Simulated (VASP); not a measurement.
# GaAs: excitons from the Bethe-Salpeter equation

Aim: the optical spectrum of GaAs with the electron-hole interaction. The cell is of the zinc-blende type, one of the forms listed for this formula. The start is a cell from a database of measured crystal structures.

Program: VASP 6.6.1. Level of theory: PBE; plane waves and PAW (Ga_d_GW, As_GW), in the first sound run; inputs show where later runs differ. Results are calculated unless marked as measured.

**What experiment says.**

For GaAs, zincblende (semi-insulating GaAs(001) reference substrate, 300 K), “Evidence of valence band perturbations in GaAsN/GaAs(001): A combined variable-angle spectroscopic ellipsometry and modulated photoreflectance investigation” (2008, arxiv:0805.2212) gives, by modulated photoreflectance, low-field lineshape fit: band gap (direct gap E0 at Gamma from PR) 1.418 ± 0.005 eV.

Most raw output is cut from this account.

**1. Starting point**

The structure is cubic, space group F-43m (No. 216). The conventional cell has a = 5.654 Å, b = 5.654 Å, c = 5.654 Å, α = 90.00°, β = 90.00°, γ = 90.00°. Ga has 4 As at 2.45 Å nearest. As has 4 Ga at 2.45 Å nearest. Farther neighbours are not listed.

Structure file:

```xyz
2
Lattice="0.0000 2.8268 2.8268 2.8268 0.0000 2.8268 2.8268 2.8268 0.0000" Properties=species:S:1:pos:R:3 pbc="T T T"
Ga    0.0000    0.0000    0.0000
As    1.4134    1.4134    1.4134
```

**2. Ground state**

The orbitals come from a self-consistent PBE run with a tight EDIFF and a narrow smearing. KPOINTS_OPT adds the bands along a path, which shows whether the mesh holds the band edges.

INCAR reads:

```
SYSTEM = GaAs
PREC = Accurate
ENCUT = 430
EDIFF = 1E-08
NELM = 100
ISMEAR = 0
SIGMA = 0.01
LREAL = .FALSE.
ALGO = Normal
GGA = PE
NBANDS = 15
LORBIT = 11
LWAVE = .TRUE.
LCHARG = .FALSE.
KPAR = 8
```

POSCAR reads:

```
GaAs
1.0
    0.0000000000      2.8268500000      2.8268500000
    2.8268500000      0.0000000000      2.8268500000
    2.8268500000      2.8268500000      0.0000000000
Ga As
1 1
Direct
    0.0000000000      0.0000000000      0.0000000000
    0.2500000000      0.2500000000      0.2500000000
```

KPOINTS reads:

```
Automatic mesh
0
Gamma
6 6 6
0 0 0
```

KPOINTS_OPT reads:

```
Line mode
12
Line-mode
Reciprocal
  0.00000000   0.00000000   0.00000000 GAMMA
  0.50000000   0.00000000   0.50000000 X

  0.50000000   0.00000000   0.50000000 X
  0.50000000   0.25000000   0.75000000 W

  0.50000000   0.25000000   0.75000000 W
  0.37500000   0.37500000   0.75000000 K

  0.37500000   0.37500000   0.75000000 K
  0.00000000   0.00000000   0.00000000 GAMMA

  0.00000000   0.00000000   0.00000000 GAMMA
  0.50000000   0.50000000   0.50000000 L

  0.50000000   0.50000000   0.50000000 L
  0.62500000   0.25000000   0.62500000 U

  0.62500000   0.25000000   0.62500000 U
  0.50000000   0.25000000   0.75000000 W

  0.50000000   0.25000000   0.75000000 W
  0.50000000   0.50000000   0.50000000 L

  0.50000000   0.50000000   0.50000000 L
  0.37500000   0.37500000   0.75000000 K

  0.62500000   0.25000000   0.62500000 U
  0.50000000   0.00000000   0.50000000 X
```

The projector-augmented-wave data sets are Ga_d_GW and As_GW (PBE family, release 64).

The run is started by

```console
> mpirun -np 8 vasp_std
```

Elapsed: 26 s, on 8 MPI ranks of AMD EPYC 7R43, shared host; peak memory 1.1 GiB.

Numbers from this step:

```
free energy (TOTEN)               : -8.216 eV
Fermi energy                      : 3.908 eV
pressure                          : 3.346 GPa
least gap on mesh and path        : 0.5060 eV
least direct gap on mesh and path : 0.5060 eV
```

The highest empty bands on the path are converged less tightly, to about 0.1 eV. Electronic bands along the path, in eV, zero at the valence-band top; v1 is the highest filled band, c1 the lowest empty one:

| point | v3 | v2 | v1 | c1 | c2 | c3 | c4 |
| --- | --- | --- | --- | --- | --- | --- | --- |
| Γ | 0.00 | 0.00 | 0.00 | 0.51 | 3.72 | 3.72 | 3.72 |
| 0.45 of the way | -3.72 | -1.52 | -1.52 | 2.12 | 3.32 | 6.22 | 6.22 |
| X | -6.82 | -2.68 | -2.68 | 1.45 | 1.65 | 10.15 | 10.15 |
| 0.45 of the way | -6.75 | -3.09 | -3.00 | 2.38 | 2.58 | 8.40 | 8.58 |
| W | -6.64 | -3.54 | -3.35 | 4.61 | 4.71 | 5.39 | 6.03 |
| 0.45 of the way | -6.63 | -3.74 | -2.85 | 3.10 | 4.71 | 6.48 | 6.91 |
| K | -6.64 | -3.86 | -2.26 | 1.95 | 4.63 | 7.94 | 8.04 |
| 0.45 of the way | -4.90 | -2.73 | -0.82 | 2.73 | 5.00 | 5.00 | 5.61 |
| Γ | 0.00 | 0.00 | 0.00 | 0.51 | 3.72 | 3.72 | 3.72 |
| 0.45 of the way | -3.77 | -0.60 | -0.60 | 1.50 | 4.52 | 4.52 | 5.58 |
| L | -6.64 | -1.14 | -1.14 | 0.99 | 4.62 | 4.62 | 7.75 |
| 0.45 of the way | -6.53 | -2.83 | -1.56 | 2.34 | 4.54 | 5.65 | 7.75 |
| U | -6.64 | -3.86 | -2.26 | 1.95 | 4.63 | 7.94 | 8.04 |
| 0.45 of the way | -6.63 | -3.78 | -2.71 | 2.79 | 4.68 | 6.77 | 7.15 |
| W | -6.64 | -3.54 | -3.35 | 4.61 | 4.71 | 5.39 | 6.03 |
| 0.45 of the way | -6.48 | -3.38 | -2.08 | 3.19 | 4.18 | 6.43 | 7.69 |
| L | -6.64 | -1.14 | -1.14 | 0.99 | 4.62 | 4.62 | 7.75 |
| 0.55 of the way | -6.50 | -3.19 | -1.70 | 2.39 | 4.85 | 6.04 | 7.37 |
| K | -6.64 | -3.86 | -2.26 | 1.95 | 4.63 | 7.94 | 8.04 |
| jump to U | -6.64 | -3.86 | -2.26 | 1.95 | 4.63 | 7.94 | 8.04 |
| 0.55 of the way | -6.78 | -3.13 | -2.59 | 1.62 | 2.41 | 9.31 | 9.50 |
| X | -6.82 | -2.68 | -2.68 | 1.45 | 1.65 | 10.15 | 10.15 |

Of the projections kept (Ga, As), the largest for each band there; the rest of the weight can lie on other orbitals:

| point | v3 | v2 | v1 | c1 | c2 | c3 | c4 |
| --- | --- | --- | --- | --- | --- | --- | --- |
| Γ | As 0.74 | As 0.74 | As 0.74 | Ga 0.52 | Ga 0.79 | Ga 0.79 | Ga 0.79 |
| X | Ga 0.75 | As 0.61 | As 0.61 | Ga 0.63 | Ga 0.62 | Ga 0.56 | Ga 0.56 |
| W | Ga 0.77 | As 0.63 | As 0.56 | As 0.57 | As 0.74 | Ga 0.71 | Ga 0.75 |
| K | Ga 0.75 | As 0.59 | As 0.62 | Ga 0.62 | As 0.55 | Ga 0.58 | Ga 0.55 |
| Γ | As 0.74 | As 0.74 | As 0.74 | Ga 0.52 | Ga 0.79 | Ga 0.79 | Ga 0.79 |
| L | Ga 0.63 | As 0.66 | As 0.66 | Ga 0.61 | Ga 0.67 | Ga 0.67 | As 0.57 |

The cell has a gap of 0.506 eV on mesh and path and a pressure of +3.3 GPa, which holds the misfit of the given cell and coordinates with this functional, and any error of cutoff, mesh and data sets. Spin-orbit coupling is left out, which can shift or reorder these edges.

**3. Empty bands**

ALGO = Exact makes the empty bands from the converged ground state in one step. LOPTICS writes the k-derivatives of the orbitals (WAVEDER), which give the long-wavelength limit of the screening.

INCAR reads:

```
SYSTEM = GaAs
PREC = Accurate
ENCUT = 430
ISMEAR = 0
SIGMA = 0.01
LREAL = .FALSE.
GGA = PE
NBANDS = 104
ALGO = Exact
NELM = 1
LWAVE = .TRUE.
LCHARG = .FALSE.
LOPTICS = .TRUE.
NEDOS = 1000
CSHIFT = 0.1
```

POSCAR is that of step 2.

KPOINTS is that of step 2.

The run is started by

```console
> mpirun -np 8 vasp_std
```

Run time: 33 s. Hardware: 8 MPI ranks; peak memory 0.98 GiB.

The gap is read at the computed k points alone, so it is an upper bound if they miss the band edges.

This step gave:

```
gap on the k-mesh              : 0.5060 eV
least direct gap on the k-mesh : 0.5060 eV
```

WAVECAR now holds 104 bands for 18 electrons. Its independent-particle dielectric tensor has xx, yy, zz = 53.6, 53.6, 53.6 on this mesh, which isn't tested for convergence in mesh or bands and lacks local fields. A value this large is set by the few k points at the smallest gap, and it enters the screening of any GW step.

**4. G0W0**

This step: G0W0 on PBE; plane waves and PAW (Ga_d_GW, As_GW) (VASP 6.6.1).

G0W0 keeps orbitals and screening fixed and shifts each of the lowest NBANDSGW levels once. LWAVE keeps the quasiparticle levels in WAVECAR, and the W files hold the screened interaction for the next step.

INCAR reads:

```
SYSTEM = GaAs
PREC = Accurate
ENCUT = 430
ISMEAR = 0
SIGMA = 0.01
LREAL = .FALSE.
GGA = PE
NBANDS = 104
ALGO = EVGW0
NELMGW = 1
ENCUTGW = 100
NOMEGA = 48
PRECFOCK = Fast
NBANDSGW = 24
LWAVE = .TRUE.
LCHARG = .FALSE.
```

POSCAR is that of step 3.

KPOINTS is that of step 3.

The run is started by

```console
> mpirun -np 8 vasp_std
```

Wall time 11 min (8 MPI ranks); peak memory 1.8 GiB; 84 min of CPU time.

This step gave:

* quasiparticle gap on the mesh: 1.405 eV
* smallest direct quasiparticle gap on the mesh: 1.405 eV
* gap of the starting orbitals on the mesh: 0.5060 eV

GW takes the gap from 0.506 to 1.405 eV. Spin-orbit coupling is left out. The value holds for 104 bands, ENCUTGW = 100 eV and this mesh, and isn't shown to be converged in them. VASP warns that the automatic setting of its frequency mesh failed and advises more k points, so the value is in doubt.

**5. BSE, Tamm-Dancoff**

This step: BSE on G0W0 on PBE; plane waves and PAW (Ga_d_GW, As_GW) (VASP 6.6.1).

The Bethe-Salpeter equation adds the screened attraction of electron and hole to the quasiparticle pairs; ANTIRES = 0 leaves out the coupling to antiresonant pairs.

INCAR reads:

```
SYSTEM = GaAs
PREC = Accurate
ENCUT = 430
ISMEAR = 0
SIGMA = 0.01
LREAL = .FALSE.
GGA = PE
NBANDS = 104
ALGO = BSE
NBANDSO = 4
NBANDSV = 4
OMEGAMAX = 25
NEDOS = 1000
CSHIFT = 0.1
PRECFOCK = Fast
LWAVE = .FALSE.
LCHARG = .FALSE.
ENCUTGW = 100
ANTIRES = 0
```

POSCAR is that of step 4.

KPOINTS is that of step 4.

The run is started by

```console
> mpirun -np 8 vasp_std
```

Elapsed: 2.4 min, on 8 MPI ranks; peak memory 2.2 GiB; 19 min of CPU time.

This step gave:

* lowest excitation: 1.359 eV
* direct gap less the lowest excitation: 0.04600 eV

The imaginary dielectric function, xx has structure finer than the step of the table below, so its rows give means over 1 eV, whole bins alone (the curve runs from 0 to 25 eV). Peaks (eV: height): 1.4: 99.2, 2.6: 78.1, 4.3: 46.2.

From 4 filled and 4 empty bands alone, without any pair above OMEGAMAX = 25 eV, so strength is missing wherever others contribute; lines are broadened by CSHIFT, which also makes the tail under the first line. Imaginary dielectric function, xx against photon energy; means over each step:

| photon energy (eV) | imaginary dielectric function, xx |
| --- | --- |
| 1 | 24.5 |
| 2 | 10.0 |
| 3 | 24.0 |
| 4 | 25.0 |
| 5 | 10.9 |
| 6 | 5.60 |
| 7 | 5.25 |
| 8 | 3.13 |
| 9 | 1.41 |
| 10 | 0.746 |
| 11 | 0.871 |
| 12 | 0.399 |
| 13 | 0.251 |
| 14 | 0.300 |
| 15 | 0.299 |
| 16 | 0.130 |
| 17 | 0.163 |
| 18 | 0.0849 |
| 19 | 0.0568 |
| 20 | 0.0186 |
| 21 | 0.00939 |

Some of the lowest 40 states alone, with states under 2.5 meV apart joined, scaled to the strongest line shown. Exciton lines, with heights relative to the strongest:

| position (eV) | lines merged | oscillator strength |
| --- | --- | --- |
| 1.359 | 3 | 100 |
| 2.643 | 3 | 69 |
| 2.675 | 3 | 0.0 |
| 2.689 | 10 | 0.5 |
| 2.751 | 3 | 20 |
| 2.754 | 3 | 0.0 |
| 2.757 | 2 | 0.0 |

The lowest excitation lies at 1.359 eV, -46 meV against the direct gap of these orbitals. No second mesh in this session tests these energies, peaks and heights.

**6. Without the electron-hole attraction**

This step: BSE on G0W0 on PBE, without the electron-hole attraction; plane waves and PAW (Ga_d_GW, As_GW) (VASP 6.6.1).

LADDER = .FALSE. removes the attraction and keeps the local fields, which shows what the attraction does.

INCAR, as its differences from that of step 5:

```diff
@@ -19 +19,2 @@
 ANTIRES = 0
+LADDER = .FALSE.
```

POSCAR is that of step 5.

KPOINTS is that of step 5.

The run is started by

```console
> mpirun -np 8 vasp_std
```

Wall time 1.7 min (8 MPI ranks); peak memory 2.1 GiB.

This step gave:

```yaml
lowest_excitation: 1.410 eV
```

The imaginary dielectric function, xx has structure finer than the step of the table below, so its rows give means over 1 eV, whole bins alone (the curve runs from 0 to 25 eV). Peaks (eV: height): 1.4: 90.6, 2.8: 62.8, 4.8: 56.8.

From 4 filled and 4 empty bands alone, without any pair above OMEGAMAX = 25 eV, so strength is missing wherever others contribute; lines are broadened by CSHIFT, which also makes the tail under the first line. Table of imaginary dielectric function, xx by photon energy; means over each step:

| photon energy (eV) | imaginary dielectric function, xx |
| --- | --- |
| 1 | 20.3 |
| 2 | 9.01 |
| 3 | 21.2 |
| 4 | 12.8 |
| 5 | 22.3 |
| 6 | 6.20 |
| 7 | 6.77 |
| 8 | 6.01 |
| 9 | 3.26 |
| 10 | 0.884 |
| 11 | 1.72 |
| 12 | 1.09 |
| 13 | 0.358 |
| 14 | 0.354 |
| 15 | 0.406 |
| 16 | 0.190 |
| 17 | 0.205 |
| 18 | 0.167 |
| 19 | 0.131 |
| 20 | 0.0851 |
| 21 | 0.0165 |
| 22 | 0.00919 |
| 23 | 0.00725 |

The lowest excitation lies at 1.410 eV, +51 meV against the Tamm-Dancoff singlet. Peak heights aren't converged with the mesh, least of all at the onset.

**7. Independent quasiparticles**

This step: BSE on G0W0 on PBE, independent quasiparticles; plane waves and PAW (Ga_d_GW, As_GW) (VASP 6.6.1).

With LADDER and LHARTREE off the pairs don't interact at all, so the lowest line must equal the direct gap.

INCAR, as its differences from that of step 6:

```diff
@@ -20 +20,2 @@
 LADDER = .FALSE.
+LHARTREE = .FALSE.
```

POSCAR is that of step 6.

KPOINTS is that of step 6.

The run is started by

```console
> mpirun -np 8 vasp_std
```

Elapsed: 58 s, on 8 MPI ranks; peak memory 2.1 GiB.

This step gave:

```
lowest excitation : 1.405 eV
```

The imaginary dielectric function, xx has structure finer than the step of the table below, so its rows give means over 1 eV, whole bins alone (the curve runs from 0 to 25 eV). Peaks (eV: height): 1.4: 89.7, 2.8: 65.6, 4.7: 57.2.

From 4 filled and 4 empty bands alone, without any pair above OMEGAMAX = 25 eV, so strength is missing wherever others contribute; lines are broadened by CSHIFT, which also makes the tail under the first line. The imaginary dielectric function, xx by photon energy; means over each step:

| photon energy (eV) | imaginary dielectric function, xx |
| --- | --- |
| 1 | 20.8 |
| 2 | 9.08 |
| 3 | 21.8 |
| 4 | 16.8 |
| 5 | 22.0 |
| 6 | 7.24 |
| 7 | 7.10 |
| 8 | 4.24 |
| 9 | 1.67 |
| 10 | 0.729 |
| 11 | 0.888 |
| 12 | 0.427 |
| 13 | 0.158 |
| 14 | 0.192 |
| 15 | 0.135 |
| 16 | 0.0547 |
| 17 | 0.0585 |
| 18 | 0.0289 |
| 19 | 0.0166 |
| 20 | 0.0106 |
| 21 | 0.00781 |

The lowest excitation lies at 1.405 eV, +46 meV against the Tamm-Dancoff singlet. Peak heights aren't converged with the mesh, least of all at the onset.

**8. Summary**

This step: BSE on G0W0 on PBE; plane waves and PAW (VASP 6.6.1).

This step runs nothing: it gathers the runs above.

Cost is wall time times ranks on a shared host, for this step alone, without the steps before it. Excitations by level:

| level | first excitation (eV) | cost (core minutes) |
| --- | --- | --- |
| BSE, Tamm-Dancoff | 1.359 | 19.08 |
| without the electron-hole attraction | 1.41 | 13.61 |
| independent quasiparticles | 1.405 | 7.75 |

**9. Results**

* BSE, Tamm-Dancoff: lowest vertical excitation 1.359 eV; direct gap 1.405 eV
* without the electron-hole attraction: lowest vertical excitation 1.410 eV; direct gap 1.405 eV
* independent quasiparticles: lowest vertical excitation 1.405 eV; direct gap 1.405 eV

In words: The Bethe-Salpeter equation puts the lowest vertical singlet excitation at 1.359 eV, 0.05 eV below the direct gap of 1.405 eV; the states within 10 meV of it carry 100 % of the strength of the strongest such group among the lowest 40 states. The attraction moves the centre of weight of eps2 xx over the computed range by -0.65 eV against the run without the attraction. The spectra were run on one mesh, so the distance from the gap isn't shown to be converged; coarse meshes tend to overstate it. Bands, response cutoff and mesh of the GW step weren't tested in this session. The orbitals give an independent-particle dielectric component as large as 54 on this mesh, where the few k points at the small direct gap weigh too much; the screening isn't converged. Only the bands set by NBANDSO and NBANDSV form pairs, and any pair above OMEGAMAX = 25 eV is dropped, so the spectrum is that of this window; the window can cut degenerate bands. VASP warned in the GW step that its automatic frequency mesh may not suit quasiparticle energies. Spin-orbit coupling is left out; with Ga and As in the cell it can split or shift band edges, by an amount that depends on which atoms form them and isn't tested here. The given cell is kept, although it stands at +3.3 GPa at PBE and ENCUT = 430 eV, which holds the mismatch of the given cell with this functional and any basis-set error. Not tabulated here, as repeats of values shown or as unfit to read for their mesh, reference level or band range: eps2 curves (empty bands); eps1 curves and static values (BSE, empty bands, independent quasiparticles, without the electron-hole attraction); line lists of runs without attraction (independent quasiparticles, without the electron-hole attraction).

Computed beside measured:

| quantity | measured | PBE | G0W0 on PBE |
| --- | --- | --- | --- |
| band gap (direct gap) (eV) | 1.418 | 0.51 (-0.91 eV) | 1.40 (-0.01 eV) |

Measured values from arxiv:0805.2212 (2008).

How well it matches: For the band gap, of the levels listed nearest comes G0W0 on PBE (-0.01 eV, good agreement) and farthest PBE (-0.91 eV, a clear miss). An optical gap can lie under the band gap by the exciton's binding. Zero-point and thermal motion shift the measured gap. No cell relaxation is part of this session.

**Does the coarse frequency grid matter?**

The log of the run of step 4 holds a warning that should have been acted on:

```text
 -----------------------------------------------------------------------------
|                                                                             |
|           W    W    AA    RRRRR   N    N  II  N    N   GGGG   !!!           |
|           W    W   A  A   R    R  NN   N  II  NN   N  G    G  !!!           |
|           W    W  A    A  R    R  N N  N  II  N N  N  G       !!!           |
|           W WW W  AAAAAA  RRRRR   N  N N  II  N  N N  G  GGG   !            |
|           WW  WW  A    A  R   R   N   NN  II  N   NN  G    G                |
|           W    W  A    A  R    R  N    N  II  N    N   GGGG   !!!           |
|                                                                             |
|     Automatic setting of frequency mesh for GW failed. Frequency mesh       |
|     properly not suitable for determining QP energies. Consider             |
|     increasing number of kpoints.                                           |
|                                                                             |
 -----------------------------------------------------------------------------
```

With NOMEGA = 48 and the range left to VASP, the grid reaches 165 eV, and near 10 eV its points lie 0.76 eV apart. Its first step, 0.25 eV, is too large beside a starting gap of 0.51 eV. The warning suggests more k points, but the grid itself can be refined on the same mesh. Unless CSHIFT is set, fewer frequencies also mean a wider broadening of the response, and a wide broadening shifts the quasiparticle levels.

The rerun takes more frequencies, sets the end of the grid's dense part (OMEGAMAX), and fixes CSHIFT so that grid and broadening can be tested one at a time. After a fresh ground state and empty bands, the GW step runs with these changes:

```diff
-NOMEGA = 48
+NOMEGA = 384
+MAXMEM = 1400
+OMEGAMAX = 30
+CSHIFT = 0.2
```

MAXMEM only caps each rank's memory. Started by `mpirun -np 13 vasp_std`, it gives these band edges in OUTCAR:

```text
 k-point   1 :       0.0000    0.0000    0.0000
  band No.  KS-energies  QP-energies   sigma(KS)   V_xc(KS)     V^pw_x(r,r')   Z            occupation Imag(sigma)
    ...
      9       3.8563       3.5090     -12.3035     -11.8420     -13.3788       0.7525       2.0000       0.0282
     10       4.3623       4.8934     -10.7899     -11.4873      -7.5098       0.7615       0.0000      -0.0471
```

The series that tests it:

| run | NOMEGA | OMEGAMAX (eV) | CSHIFT (eV) | spacing near 10 eV (eV) | grid warning | gap (eV) | wall time |
| --- | --- | --- | --- | --- | --- | --- | --- |
| first run | 48 | default | default | 0.76 | yes | 1.405 | 11 min |
| the same again | 48 | default | default | 0.76 | yes | 1.405 | 2 min |
| test | 192 | 30 | 0.4 | 0.19 | no | 1.425 | 1.9 min |
| test | 192 | 30 | 0.2 | 0.19 | no | 1.386 | 2.1 min |
| rerun | 384 | 30 | 0.2 | 0.14 | no | 1.384 | 2.3 min |
| test | 384 | 30 | 0.1 | 0.14 | no | 1.367 | 2.1 min |

Doubling the grid from 192 to 384 points moves the gap by 2 meV, and the warning is gone. Halving the broadening from 0.4 to 0.2 eV moves it by 38 meV, and halving it again by 18 meV. The rerun is thus converged in the frequency integration to about 0.04 eV. Differences are taken before rounding. The first run was on 8 MPI ranks of AMD EPYC 7R43 (Zen 3), shared host. The new runs used another build of VASP 6.6.1, on 13 MPI ranks of AMD EPYC (Zen 4) in a virtual machine, shared host.

The Bethe-Salpeter steps read the quasiparticle levels and the screening, so they were run again on the new ones:

| step | lowest excitation, first (eV) | rerun (eV) | below the direct gap, first (eV) | below it, rerun (eV) | wall time |
| --- | --- | --- | --- | --- | --- |
| BSE, Tamm-Dancoff | 1.359 | 1.345 | 0.046 | 0.039 | 2.4 min → 26 s |
| without the electron-hole attraction | 1.410 | 1.390 | -0.005 | -0.005 | 1.7 min → 20 s |
| independent quasiparticles | 1.405 | 1.384 | 0.000 | 0.000 | 58 s → 10 s |

The gap goes from 1.405 to 1.384 eV. So the coarse grid happened to matter little here, which only the rerun could show. The reruns keep the bands, response cutoff and k mesh of the first, so they say nothing about convergence in those.

[Lines on the potential files, build, host, timing and source positions are cut from VASP's logs without a mark.]

[Logs are printed without paths, hosts, clocks, repeated set-up lines and the standing remarks that a program may print on its own settings, such as how far it seeks lower states.]

[Hosts, paths, dates, database ids (printed as entryN), source tags and the programs' standing remarks are cut or masked in the printed files.]

[Pressures printed for these runs are not shown converged in the cutoff: they can be off by several GPa and have the wrong sign.]

[In band tables of VASP the shares of atoms and orbitals are scaled to a sum of 1 inside the atoms' spheres.]
